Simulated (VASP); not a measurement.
Crystal: GeAs5.

```
Ge As
1.0
     6.10070    0.00000    0.00000
    -3.05035    5.28336    0.00000
     0.00000    0.00000    5.73470
Ge As
1 5
Direct
  0.00000 0.00000 0.00000
  0.67811 0.00000 0.50000
  0.32189 0.32189 0.50000
  0.00000 0.67811 0.50000
  0.66667 0.33333 0.00000
  0.33333 0.66667 0.00000
```

| Item | Value |
| --- | --- |
| Program | VASP 6.6.1 |
| Task | relaxation of cell and atoms |
| Functional | PBE |
| Potentials or basis | VASP PAW PBE potentials, release 64 (Ge_d, As) |
| Cutoff | 600 eV |
| k mesh | 3 × 3 × 4 |
| Occupations | gaussian, width 0.1 eV |
| Spin | no spin polarisation |

At the start: pressure -13.1 GPa; volume 30.81 Å³/atom.

Problem. Where does the relaxation end?

Solution. Over 13 steps the energy falls by 769.5 meV/atom and the volume is 20.31 Å³/atom (-34.1 %); space group P-62m (No. 189, to 0.05 Å).

The path:
| step | energy change (eV) | largest force (eV/Å) | pressure (GPa) | volume (Å³) |
| --- | --- | --- | --- | --- |
| 1 | 0.0000 | 0.5183 | -13.11 | 184.84 |
| 2 | -4.1773 | 0.4165 | -4.73 | 125.25 |
| 3 | -4.3291 | 0.2857 | -0.36 | 117.02 |
| 4 | -4.3309 | 0.2639 | 0.37 | 115.87 |
| 5 | -4.4231 | 0.3994 | 0.79 | 115.42 |
| 6 | -4.4402 | 0.4996 | 1.37 | 115.06 |
| 7 | -4.5147 | 0.6130 | 0.20 | 118.12 |
| 8 | -4.5465 | 0.0675 | -2.25 | 127.52 |
| 9 | -4.5769 | 0.4290 | -1.54 | 123.27 |
| 10 | -4.6025 | 0.0926 | -0.07 | 122.70 |
| 11 | -4.6033 | 0.0013 | -0.34 | 122.79 |
| 12 | -4.6154 | 0.0083 | -0.19 | 122.15 |
| 13 | -4.6172 | 0.0142 | -0.08 | 121.85 |

Final structure:
```xyz
6
Lattice="5.1344 0.0000 0.0000 -2.5672 4.4465 0.0000 0.0000 0.0000 5.3373" Properties=species:S:1:pos:R:3 pbc="T T T"
Ge    0.0000    0.0000    0.0000
As    3.6600    0.0000    2.6686
As    0.7372    1.2768    2.6686
As    3.3044    3.1697    2.6686
As    2.5672    1.4822    0.0000
As    0.0000    2.9643    0.0000
```

Caveat: the k points lie up to 0.47 Å⁻¹ apart in the final cell; the volume moved by over 15 % at a fixed basis, so the end points are rough.

The PBE cell relaxation behind this (6 atoms in its input) took 3.3 min (wall time) on one MPI rank of Intel Xeon 6975P-C (Granite Rapids). The command was `mpirun -np 1 vasp_std > vasp.out`. The host was shared with other jobs, which can slow a run.

A second look at the settings:

The output of the VASP run above holds a warning:

```
Your highest band is occupied at some k-points! Unless you are
performing a calculation for an insulator or semiconductor, without
unoccupied bands, you have included TOO FEW BANDS!! Please increase
the parameter NBANDS in file INCAR to ensure that the highest band
is unoccupied at all k-points. It is always recommended to include
a few unoccupied bands to accelerate the convergence of
molecular-dynamics runs (even for insulators or semiconductors),
since the presence of unoccupied bands improves wavefunction
prediction and helps to suppress 'band-crossings'.
```

With 23 bands the highest one wasn't always empty. A run without an empty band can't tell whether further states should be occupied, and if they should, its results are off.

The run was repeated with this line in the INCAR, and nothing else changed:

```
NBANDS = 33
```

The warning no longer appears.

|  | first run | second run |
| --- | --- | --- |
| energy per atom, σ → 0 (eV) | -4.2666 | -4.2704 |
| relaxed volume per atom (Å³) | 20.31 | 20.31 |
| relaxed length of the first cell vector (Å) | 5.134 | 5.136 |
| relaxed length of the third cell vector (Å) | 5.337 | 5.333 |

With the change the energy per atom falls by 0.0038 eV. As far as this setting goes, the second run's values are the better ones. But the second run ends far from its input cell, whose plane waves it kept, so it should be relaxed again from there. The other settings and the input cell are as before, and weren't tested.

Both runs used VASP 6.6.1, the later one in a build with local bug fixes that don't change this comparison. The second took 6.6 min on one core of an Intel Xeon 6975P-C, on a shared host.
